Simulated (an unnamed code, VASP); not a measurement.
## HfTe2 in two plane-wave programs

Wanted: the spread between two codes on one cell, functional and k mesh. The cell is taken from a series of runs on this material, whose earlier steps may have relaxed, scaled, displaced or heated it; both programs get it as it stands.

Main program and level: unnamed code; plane waves, with VASP 6.6.1 beside it; LDA.

## 1. Starting point

The cell holds 3 atoms: 1 Hf and 2 Te. Cell: a = 3.802 Å, b = 3.745 Å, c = 31.000 Å, α = 90.0°, β = 90.0°, γ = 120.5°. Vacuum lies along c.

## 2. VASP: zone-centre phonons, LDA

Second derivatives magnify differences that forces hide, and they need a tight electronic threshold.

Lines of VASP's logs that name or quote its potential files are left out.

The input, INCAR:

```
SYSTEM = HfTe2
PREC = Accurate
ENCUT = 500
EDIFF = 1E-08
NELM = 120
ISMEAR = 0
SIGMA = 0.02
LREAL = .FALSE.
ALGO = Normal
GGA = CA
NBANDS = 17
LASPH = .TRUE.
LORBIT = 11
LWAVE = .FALSE.
LCHARG = .FALSE.
ISIF = 2
LDIPOL = .TRUE.
IDIPOL = 3
DIPOL = 0.5 0.5 0.323
LVHAR = .TRUE.
IBRION = 8
GGA_COMPAT = .FALSE.
NELMDL = -8
KPAR = 2
```

The input, POSCAR:

```
HfTe2
1.0
    3.8019208911      0.0000000000      0.0000000000
   -1.9009604455      3.2267088734      0.0000000000
    0.0000000000      0.0000000000     31.0000000000
Hf Te
1 2
Direct
    0.3299089913      0.6598179826      0.3225806452
    0.6683788376      0.3367576753      0.3820320493
    0.6683788376      0.3367576753      0.2631292411
```

The input, KPOINTS:

```
Automatic mesh
0
Gamma
12 12 1
0 0 0
```

The projector-augmented-wave data sets are Hf_pv and Te (LDA family, release 64).

Command:

```console
> mpirun -np 2 vasp_std
```

Numbers of over 12 decimals in the logs are rounded to 6 here.

Log:

```text
[banner, memory and clock lines left out]
running    2 mpi-ranks, on    1 nodes
 distrk:  each k-point on    1 cores,    2 groups
 distr:  one band on    1 cores,    1 groups

 POSCAR found type information on POSCAR HfTe
 POSCAR found :  2 types and       3 ions
 LDA part: xc-table for (Slater(with rela. corr.)+CA(PZ))
 , standard interpolation
 POSCAR, INCAR and KPOINTS ok, starting setup
 FFT: planning ... GRIDC
 FFT: planning ... GRID_SOFT
 FFT: planning ... GRID
 WAVECAR not read
 entering main loop
       N       E                     dE             d eps       ncg     rms          rms(c)
DAV:   1     0.962775997078E+02    0.96278E+02   -0.85405E+03  1830   0.865E+02
DAV:   2    -0.111937142590E+02   -0.10747E+03   -0.10563E+03  2009   0.152E+02
DAV:   3    -0.207794673673E+02   -0.95858E+01   -0.95409E+01  2193   0.448E+01
DAV:   4    -0.210239971016E+02   -0.24453E+00   -0.24424E+00  2449   0.790E+00
DAV:   5    -0.210267347627E+02   -0.27377E-02   -0.27372E-02  2310   0.880E-01
DAV:   6    -0.210268093833E+02   -0.74621E-04   -0.74619E-04  2409   0.997E-02
DAV:   7    -0.210268107436E+02   -0.13602E-05   -0.13602E-05  2335   0.149E-02
DAV:   8    -0.210268107817E+02   -0.38167E-07   -0.37998E-07  2392   0.195E-03    0.449E+01
DAV:   9    -0.202590979855E+02    0.76771E+00   -0.27351E+00  1633   0.692E+00    0.316E+01
DAV:  10    -0.202512823499E+02    0.78156E-02   -0.19687E+00  1830   0.658E+00    0.115E+01
DAV:  11    -0.201193511124E+02    0.13193E+00   -0.62567E-01  1806   0.330E+00    0.891E-01
DAV:  12    -0.201193171291E+02    0.33983E-04   -0.36599E-02  1891   0.904E-01    0.126E+00
DAV:  13    -0.201187860451E+02    0.53108E-03   -0.49576E-03  1778   0.354E-01    0.276E-01
DAV:  14    -0.201189423431E+02   -0.15630E-03   -0.58712E-04  1940   0.128E-01    0.445E-01
[...]
DAV:  25    -0.201198868117E+02   -0.14134E-05   -0.28874E-08  1653   0.517E-04    0.720E-04
DAV:  26    -0.201198893847E+02   -0.25730E-05   -0.55608E-08  1632   0.594E-04    0.580E-04
DAV:  27    -0.201198903489E+02   -0.96415E-06   -0.13238E-08  1548   0.295E-04    0.641E-04
DAV:  28    -0.201198907707E+02   -0.42189E-06   -0.38139E-09  1552   0.157E-04    0.164E-04
DAV:  29    -0.201198909719E+02   -0.20114E-06   -0.96562E-10  1483   0.116E-04    0.151E-04
DAV:  30    -0.201198910378E+02   -0.65936E-07    0.15999E-10  1468   0.591E-05    0.794E-05
DAV:  31    -0.201198910511E+02   -0.13287E-07    0.59428E-10  1253   0.272E-05    0.231E-05
DAV:  32    -0.201198910576E+02   -0.65306E-08    0.62687E-10  1104   0.166E-05
   1 F= -.20119891E+02 E0= -.20119725E+02  d E =-.332939E-03
 Linear response reoptimize wavefunctions to high precision
DAV:   1    -0.201198910592E+02   -0.16155E-08    0.65228E-10  1362   0.846E-06
DAV:   2    -0.201198910593E+02   -0.41837E-10    0.65125E-10   789   0.362E-06
 Linear response DOF=           6
 Linear response progress:
  Degree of freedom:   1/  6
       N       E                     dE             d eps       ncg     rms          rms(c)
RMM:   1    -0.210381857521E+00   -0.21038E+00    0.48567E+00  2723   0.128E+01
RMM:   2    -0.219111879366E+00   -0.87300E-02   -0.39497E-02  3827   0.122E+00    0.723E-01
RMM:   3    -0.218857002676E+00    0.25488E-03   -0.22449E-03  5343   0.215E-01    0.369E-01
RMM:   4    -0.218556943706E+00    0.30006E-03   -0.21986E-04  5459   0.661E-02    0.203E-01
RMM:   5    -0.218366127107E+00    0.19082E-03   -0.37065E-05  5431   0.320E-02    0.236E-02
RMM:   6    -0.218357428704E+00    0.86984E-05   -0.47527E-06  5548   0.968E-03    0.125E-02
RMM:   7    -0.218355686161E+00    0.17425E-05   -0.13151E-06  5896   0.308E-03    0.703E-03
RMM:   8    -0.218354227393E+00    0.14588E-05    0.10999E-06  5770   0.121E-03    0.177E-03
RMM:   9    -0.218353475652E+00    0.75174E-06    0.69958E-07  5980   0.581E-04    0.215E-04
RMM:  10    -0.218353260605E+00    0.21505E-06    0.63174E-07  6089   0.259E-04    0.854E-05
RMM:  11    -0.218353085587E+00    0.17502E-06    0.31245E-07  5959   0.141E-04    0.353E-05
[...]
RMM:   5    -0.218051961560E+00    0.15562E-03   -0.51918E-05  3118   0.358E-02    0.322E-02
RMM:   6    -0.218020438199E+00    0.31523E-04   -0.11510E-05  3176   0.150E-02    0.141E-02
RMM:   7    -0.218012019935E+00    0.84183E-05   -0.20531E-06  3330   0.501E-03    0.581E-03
RMM:   8    -0.218010876532E+00    0.11434E-05    0.90107E-08  3472   0.174E-03    0.505E-03
RMM:   9    -0.218009087796E+00    0.17887E-05    0.88367E-07  3262   0.879E-04    0.350E-04
RMM:  10    -0.218008598280E+00    0.48952E-06    0.31225E-07  3410   0.451E-04    0.995E-04
RMM:  11    -0.218008560187E+00    0.38093E-07    0.26473E-07  3493   0.197E-04    0.114E-03
RMM:  12    -0.218008699008E+00   -0.13882E-06    0.13225E-07  3253   0.131E-04    0.528E-04
RMM:  13    -0.218008780918E+00   -0.81910E-07    0.95829E-08  3364   0.100E-04    0.238E-04
RMM:  14    -0.218008758149E+00    0.22769E-07    0.72587E-08  3493   0.504E-05    0.239E-04
RMM:  15    -0.218008668568E+00    0.89581E-07    0.43670E-08  2949   0.442E-05    0.143E-04
RMM:  16    -0.218008571001E+00    0.97566E-07    0.33191E-08  3092   0.416E-05    0.383E-05
RMM:  17    -0.218008554759E+00    0.16243E-07    0.17663E-08  3366   0.223E-05    0.245E-05
RMM:  18    -0.218008543186E+00    0.11573E-07    0.20146E-09  3130   0.153E-05    0.351E-05
[...]
RMM:  11    -0.254890906032E+00   -0.52776E-06    0.94121E-06  3166   0.148E-03    0.232E-02
RMM:  12    -0.254916840609E+00   -0.25935E-04    0.56284E-06  2687   0.241E-03    0.205E-02
RMM:  13    -0.254945761768E+00   -0.28921E-04    0.17110E-06  3048   0.489E-03    0.176E-02
RMM:  14    -0.254947491333E+00   -0.17296E-05    0.38374E-06  3131   0.910E-04    0.149E-02
[...]
RMM:  19    -0.254956247915E+00    0.13458E-05    0.11319E-06  3067   0.319E-04    0.418E-04
RMM:  20    -0.254954654934E+00    0.15930E-05    0.25402E-07  3074   0.223E-04    0.328E-04
RMM:  21    -0.254953727800E+00    0.92713E-06    0.21414E-07  3019   0.113E-04    0.107E-04
RMM:  22    -0.254953251721E+00    0.47608E-06    0.28652E-08  3065   0.683E-05    0.138E-04
RMM:  23    -0.254953007402E+00    0.24432E-06    0.11161E-07  3121   0.457E-05    0.502E-05
RMM:  24    -0.254952941230E+00    0.66172E-07    0.96902E-08  3138   0.185E-05    0.178E-05
RMM:  25    -0.254952904030E+00    0.37199E-07    0.39214E-08  3089   0.125E-05    0.964E-06
RMM:  26    -0.254952913945E+00   -0.99148E-08    0.54395E-09  2966   0.725E-06    0.596E-06
 first order change of Fermi-energy  -0.37947E-01
 force on displaced ion       1 direction 3 :   0.000   0.002 -15.085
 Linear response progress:
  Degree of freedom:   4/  6
       N       E                     dE             d eps       ncg     rms          rms(c)
RMM:   1    -0.427588836051E-01   -0.42759E-01    0.40291E-02  6146   0.103E+00
RMM:   2    -0.436992198695E-01   -0.94034E-03   -0.19628E-03  4577   0.238E-01    0.349E-01
RMM:   3    -0.437978350323E-01   -0.98615E-04   -0.27677E-04  4363   0.885E-02    0.213E-01
RMM:   4    -0.440483583804E-01   -0.25052E-03   -0.11641E-04  4264   0.555E-02    0.901E-03
RMM:   5    -0.440255968669E-01    0.22762E-04   -0.66731E-06  4606   0.150E-02    0.553E-03
RMM:   6    -0.440119431431E-01    0.13654E-04   -0.11491E-06  4583   0.574E-03    0.268E-03
RMM:   7    -0.440104297056E-01    0.15134E-05   -0.69175E-08  4773   0.157E-03    0.197E-03
RMM:   8    -0.440097975302E-01    0.63218E-06   -0.16769E-08  4862   0.509E-04    0.101E-03
RMM:   9    -0.440099045625E-01   -0.10703E-06    0.22222E-09  4893   0.172E-04    0.545E-04
RMM:  10    -0.440101401040E-01   -0.23554E-06   -0.27680E-09  4724   0.903E-05    0.180E-04
RMM:  11    -0.440101366427E-01    0.34613E-08   -0.15326E-09  5073   0.303E-05    0.155E-05
 first order change of Fermi-energy  -0.22211E-03
 force on displaced ion       2 direction 1 :  -1.696   0.015  -0.004
 Linear response progress:
  Degree of freedom:   5/  6
       N       E                     dE             d eps       ncg     rms          rms(c)
RMM:   1    -0.422622965644E-01   -0.42262E-01    0.37537E-02  3564   0.101E+00
RMM:   2    -0.432179241285E-01   -0.95563E-03   -0.18735E-03  2665   0.232E-01    0.289E-01
RMM:   3    -0.433154239412E-01   -0.97500E-04   -0.27122E-04  2504   0.866E-02    0.172E-01
RMM:   4    -0.435359364711E-01   -0.22051E-03   -0.10354E-04  2494   0.548E-02    0.152E-02
RMM:   5    -0.435351625872E-01    0.77388E-06   -0.13676E-05  2763   0.166E-02    0.698E-03
RMM:   6    -0.435205995103E-01    0.14563E-04   -0.28039E-07  2571   0.620E-03    0.490E-03
RMM:   7    -0.435160604941E-01    0.45390E-05   -0.65837E-07  2828   0.233E-03    0.314E-03
RMM:   8    -0.435155860345E-01    0.47446E-06    0.10733E-07  2660   0.871E-04    0.160E-03
RMM:   9    -0.435154325905E-01    0.15344E-06   -0.53118E-08  2792   0.456E-04    0.485E-04
RMM:  10    -0.435152511924E-01    0.18140E-06   -0.12996E-08  2750   0.140E-04    0.174E-04
RMM:  11    -0.435153924218E-01   -0.14123E-06    0.85438E-09  2653   0.698E-05    0.516E-05
RMM:  12    -0.435154315802E-01   -0.39158E-07    0.10998E-08  2643   0.380E-05    0.146E-05
RMM:  13    -0.435154180598E-01    0.13520E-07    0.14286E-08  2738   0.222E-05    0.672E-06
RMM:  14    -0.435154060576E-01    0.12002E-07    0.16871E-08  2717   0.277E-05    0.848E-06
RMM:  15    -0.435154117038E-01   -0.56462E-08    0.12858E-08  2721   0.167E-05    0.372E-06
 first order change of Fermi-energy   0.34427E+00
 force on displaced ion       2 direction 2 :  -0.000  -1.764   0.368
 Linear response progress:
  Degree of freedom:   6/  6
       N       E                     dE             d eps       ncg     rms          rms(c)
RMM:   1    -0.108204738754E+00   -0.10820E+00    0.22458E-03  3744   0.163E+00
RMM:   2    -0.801514194573E-01    0.28053E-01   -0.13432E-02  2885   0.540E-01    0.546E-01
RMM:   3    -0.772280967691E-01    0.29233E-02   -0.13018E-02  2777   0.363E-01    0.275E-01
RMM:   4    -0.755945667018E-01    0.16335E-02   -0.18280E-03  2198   0.151E-01    0.186E-01
RMM:   5    -0.756669451817E-01   -0.72378E-04   -0.11242E-04  2464   0.491E-02    0.440E-02
RMM:   6    -0.757496353673E-01   -0.82690E-04   -0.14966E-05  2744   0.168E-02    0.152E-02
RMM:   7    -0.758022700837E-01   -0.52635E-04   -0.31015E-06  2690   0.735E-03    0.788E-03
RMM:   8    -0.758330824070E-01   -0.30812E-04   -0.11181E-06  2578   0.343E-03    0.277E-03
RMM:   9    -0.758548649285E-01   -0.21783E-04   -0.56354E-07  2633   0.236E-03    0.181E-03
RMM:  10    -0.758905145745E-01   -0.35650E-04   -0.87707E-07  2640   0.239E-03    0.802E-04
RMM:  11    -0.759028533271E-01   -0.12339E-04   -0.27210E-07  2780   0.128E-03    0.481E-04
RMM:  12    -0.759234600594E-01   -0.20607E-04   -0.57858E-07  2720   0.157E-03    0.289E-04
RMM:  13    -0.759233152148E-01    0.14484E-06   -0.21387E-08  2839   0.434E-04    0.154E-04
RMM:  14    -0.759247199918E-01   -0.14048E-05   -0.20909E-07  2789   0.764E-04    0.122E-04
[...]
RMM:  20    -0.759213499469E-01    0.10954E-06    0.85914E-09  2650   0.182E-05    0.412E-06
RMM:  21    -0.759213267543E-01    0.23193E-07    0.70374E-10  2528   0.115E-05    0.201E-06
RMM:  22    -0.759213544499E-01   -0.27696E-07   -0.26184E-09  2369   0.742E-06    0.927E-07
RMM:  23    -0.759213832014E-01   -0.28752E-07   -0.91167E-10  2391   0.593E-06    0.147E-06
RMM:  24    -0.759214346526E-01   -0.51451E-07   -0.19198E-09  2238   0.455E-06    0.785E-07
RMM:  25    -0.759214569204E-01   -0.22268E-07   -0.19268E-09  1765   0.359E-06    0.248E-07
RMM:  26    -0.759214676273E-01   -0.10707E-07   -0.17561E-09  1748   0.319E-06    0.212E-07
RMM:  27    -0.759214703860E-01   -0.27587E-08   -0.22788E-09  1479   0.290E-06    0.592E-08
 first order change of Fermi-energy   0.64448E+00
 force on displaced ion       2 direction 3 :   0.000   0.400  -8.550
 Linear response finished
```

Parts of OUTCAR (step 2):

```text
ion  position               nearest neighbor table
   1  0.330  0.660  0.323-   3 2.85   2 2.85   3 2.85   2 2.85   3 2.86   2 2.86
   2  0.668  0.337  0.382-   1 2.85   1 2.85   1 2.86
   3  0.668  0.337  0.263-   1 2.85   1 2.85   1 2.86

  LATTYP: Found a base centered orthorhombic cell.
 ALAT       =     3.8019208911
 B/A-ratio  =     1.6974097914
 C/A-ratio  =     8.1537730237

 Subroutine GETGRP returns: Found  4 space group operations
 (whereof  2 operations were pure point group operations)

The static configuration has the point symmetry C_1h.
 The point group associated with its full space group is C_2v.

 Found     43 irreducible k-points:

   k-points           NKPTS =     43   k-points in BZ     NKDIM =     43   number of bands    NBANDS=     17

   dimension x,y,z NGX =    28 NGY =   28 NGZ =  240
   dimension x,y,z NGXF=    56 NGYF=   56 NGZF=  480

   ENCUT  =  500.0 eV  36.75 Ry    6.06 a.u.   6.93  6.83 56.52*2*pi/ulx,y,z

   NELECT =      22.0000    total number of electrons

 k-points in reciprocal lattice and weights: Automatic mesh
   0.00000000  0.00000000  0.00000000       0.007
   0.08333333 -0.00000000  0.00000000       0.028
   0.16666667 -0.00000000  0.00000000       0.028
   0.25000000  0.00000000  0.00000000       0.028
   0.33333333  0.00000000  0.00000000       0.028
   0.41666667 -0.00000000  0.00000000       0.028
   0.50000000  0.00000000  0.00000000       0.014
   0.00000000  0.08333333  0.00000000       0.014
   0.08333333  0.08333333  0.00000000       0.028
[...]
0.16666667  0.41666667  0.00000000       0.014
   0.00000000  0.50000000  0.00000000       0.007

 dipolmoment           0.000000      0.000000      0.000000 electrons x Angstroem

 average (electrostatic) potential at core
       1 -45.7856       2 -97.2753       3 -97.2753

  Total        0.4022773      0.7740112      0.0856673      0.0000000      0.0000000      0.0000000
  in kB        1.6947731      3.2608684      0.3609118      0.0000000      0.0000000      0.0000000
  external PRESSURE =       1.7721844 kB  Pullay stress =       0.0000000 kB

  energy-cutoff  :      500.00
  volume of cell :      380.30
      direct lattice vectors                 reciprocal lattice vectors
     3.801920891  0.000000000  0.000000000     0.263024936  0.154956651  0.000000000
    -1.900960445  3.226708873  0.000000000     0.000000000  0.309913302  0.000000000
     0.000000000  0.000000000 31.000000000     0.000000000  0.000000000  0.032258065

 POSITION                                       TOTAL-FORCE (eV/Angst)
 -----------------------------------------------------------------------------------
      0.00000      2.12904     10.00000        -0.000000     -0.000807      0.000000
      1.90096      1.08662     11.84299         0.000000      0.000404      0.025237
      1.90096      1.08662      8.15701         0.000000      0.000404     -0.025237
 -----------------------------------------------------------------------------------
    total drift:                                0.000000      0.000314     -0.000001

 Eigenvectors and eigenvalues of the dynamical matrix
 ----------------------------------------------------

   1 f  =    5.564762 THz    34.964430 2PiTHz  185.620476 cm-1    23.013996 meV
             X         Y         Z           dx          dy          dz
      0.000000  2.129041 10.000000    -0.000000   -0.000000   -0.818138
      1.900960  1.086619 11.842994    -0.000000   -0.007784    0.406527
      1.900960  1.086619  8.157006     0.000000    0.007784    0.406527

   2 f  =    4.791527 THz    30.106052 2PiTHz  159.828136 cm-1    19.816154 meV
             X         Y         Z           dx          dy          dz
      0.000000  2.129041 10.000000     0.000000    0.111205   -0.000000
      1.900960  1.086619 11.842994    -0.000000   -0.065234    0.699687
      1.900960  1.086619  8.157006    -0.000000   -0.065234   -0.699687

   3 f  =    2.981085 THz    18.730709 2PiTHz   99.438287 cm-1    12.328771 meV
             X         Y         Z           dx          dy          dz
      0.000000  2.129041 10.000000     0.000000    0.757961    0.000000
      1.900960  1.086619 11.842994    -0.000000   -0.449788   -0.102168
      1.900960  1.086619  8.157006    -0.000000   -0.449788    0.102168

   4 f  =    2.445070 THz    15.362825 2PiTHz   81.558740 cm-1    10.111990 meV
             X         Y         Z           dx          dy          dz
      0.000000  2.129041 10.000000     0.777349   -0.000000   -0.000000
      1.900960  1.086619 11.842994    -0.444819    0.000000    0.000000
      1.900960  1.086619  8.157006    -0.444819    0.000000   -0.000000

   5 f  =    2.032582 THz    12.771088 2PiTHz   67.799633 cm-1     8.406079 meV
             X         Y         Z           dx          dy          dz
      0.000000  2.129041 10.000000     0.000000    0.000000    0.000000
      1.900960  1.086619 11.842994    -0.707107   -0.000000   -0.000000
      1.900960  1.086619  8.157006     0.707107    0.000000   -0.000000

   6 f  =    1.721686 THz    10.817675 2PiTHz   57.429280 cm-1     7.120320 meV
             X         Y         Z           dx          dy          dz
      0.000000  2.129041 10.000000     0.000000   -0.000000    0.012480
      1.900960  1.086619 11.842994     0.000000   -0.707051   -0.000980
      1.900960  1.086619  8.157006    -0.000000    0.707051   -0.000980

   7 f/i=    0.005745 THz     0.036099 2PiTHz    0.191641 cm-1     0.023760 meV
             X         Y         Z           dx          dy          dz
      0.000000  2.129041 10.000000    -0.000000    0.642751   -0.000000
      1.900960  1.086619 11.842994    -0.000000    0.541697   -0.000574
      1.900960  1.086619  8.157006    -0.000000    0.541697    0.000574

   8 f/i=    0.039459 THz     0.247927 2PiTHz    1.316206 cm-1     0.163189 meV
             X         Y         Z           dx          dy          dz
      0.000000  2.129041 10.000000     0.629069    0.000000   -0.000000
      1.900960  1.086619 11.842994     0.549669    0.000000   -0.000000
      1.900960  1.086619  8.157006     0.549669    0.000000    0.000000

   9 f/i=    0.468384 THz     2.942943 2PiTHz   15.623608 cm-1     1.937080 meV
             X         Y         Z           dx          dy          dz
      0.000000  2.129041 10.000000     0.000000    0.000000    0.574886
      1.900960  1.086619 11.842994     0.000000    0.004272    0.578563
      1.900960  1.086619  8.157006    -0.000000   -0.004272    0.578563

 ELASTIC MODULI CONTR FROM IONIC RELAXATION (kBar)
 Direction    XX          YY          ZZ          XY          YZ          ZX
 --------------------------------------------------------------------------------
 XX         -52.9579     -5.8972   -120.3287     -0.0000      0.0000      0.0000
 YY          -5.8972   -187.9119   -123.7844     -0.0000      0.0000      0.0000
 ZZ        -120.3287   -123.7844   -338.4768     -0.0000      0.0000      0.0000
 XY          -0.0000     -0.0000     -0.0000    -88.0776      0.0000      0.0000
 YZ           0.0000     -0.0000      0.0000      0.0000    -36.5411     -0.0000
 ZX           0.0000      0.0000      0.0000      0.0000     -0.0000    -54.1302
 --------------------------------------------------------------------------------

 vacuum level on the upper side and lower side of the slab         2.458         2.458
```

Energies printed during the response cycles are not total energies of the cell. Harder data sets than Hf_pv exist (the GW ones), and pressures, volumes and forces can shift noticeably with them.

## Going back: the dipole correction in a response run

The input of VASP's phonon run in step 2 combines linear response (IBRION = 8) with the dipole correction (LDIPOL). VASP doesn't warn of that, but in this version the combination can spoil the modes that move atoms along the normal. The modes show it: a free slab can be moved in any direction at no cost, so three of them must be zero, yet only two lie within 10 cm⁻¹ of zero.

The rerun leaves the dipole correction out. Changes to INCAR:

```diff
-LDIPOL = .TRUE.
-IDIPOL = 3
-DIPOL = 0.5 0.5 0.323
-LVHAR = .TRUE.
-KPAR = 2
+KPAR = 8
```

KPAR shares the k points among the ranks. The runs of the test:

| run | LDIPOL |
| --- | --- |
| first run | on |
| rerun | off |
| finite displacements | on |

The modes in cm⁻¹, with imaginary ones negative and each column sorted, so that a row need not be the same vibration throughout:

| no. | first run | rerun | finite displacements |
| --- | --- | --- | --- |
| 1 | -15.6 | -1.3 | -3.2 |
| 2 | -1.3 | -0.2 | -0.3 |
| 3 | -0.2 | 0.0 | -0.1 |
| 4 | 57.4 | 57.4 | 57.5 |
| 5 | 67.8 | 67.8 | 67.8 |
| 6 | 81.6 | 81.6 | 89.5 |
| 7 | 99.4 | 99.4 | 100.8 |
| 8 | 159.8 | 159.8 | 159.6 |
| 9 | 185.6 | 183.3 | 183.4 |

Finite displacements (IBRION = 6) are an independent check, and do work with the dipole correction. Row by row, the rerun and that check differ most at no. 6 (81.6 against 89.5 cm⁻¹). Where the two methods differ, the frequency stays in doubt. The first run was on 2 MPI ranks of Intel Xeon Platinum 8259CL at 2.50GHz (Skylake/Cascade Lake), shared host. The new runs used another build of VASP 6.6.1, on 8 MPI ranks of AMD EPYC (Zen 4) in a virtual machine, shared host.

Row by row, the first run and the rerun differ most at no. 1 (-15.6 against -1.3 cm⁻¹). The new values replace the first ones. The other numbers above are still those of the first settings.

(Continued in part 2 of 2.)

[Lines on the potential files, build, host, timing and source positions are cut from VASP's logs without a mark.]

[Logs are printed without paths, hosts, clocks, repeated set-up lines and the standing remarks that a program may print on its own settings, such as how far it seeks lower states.]

[Hosts, paths, dates, database ids (printed as entryN), source tags and the programs' standing remarks are cut or masked in the printed files.]

[VASP runs that did not converge can be left out without a line of their own.]
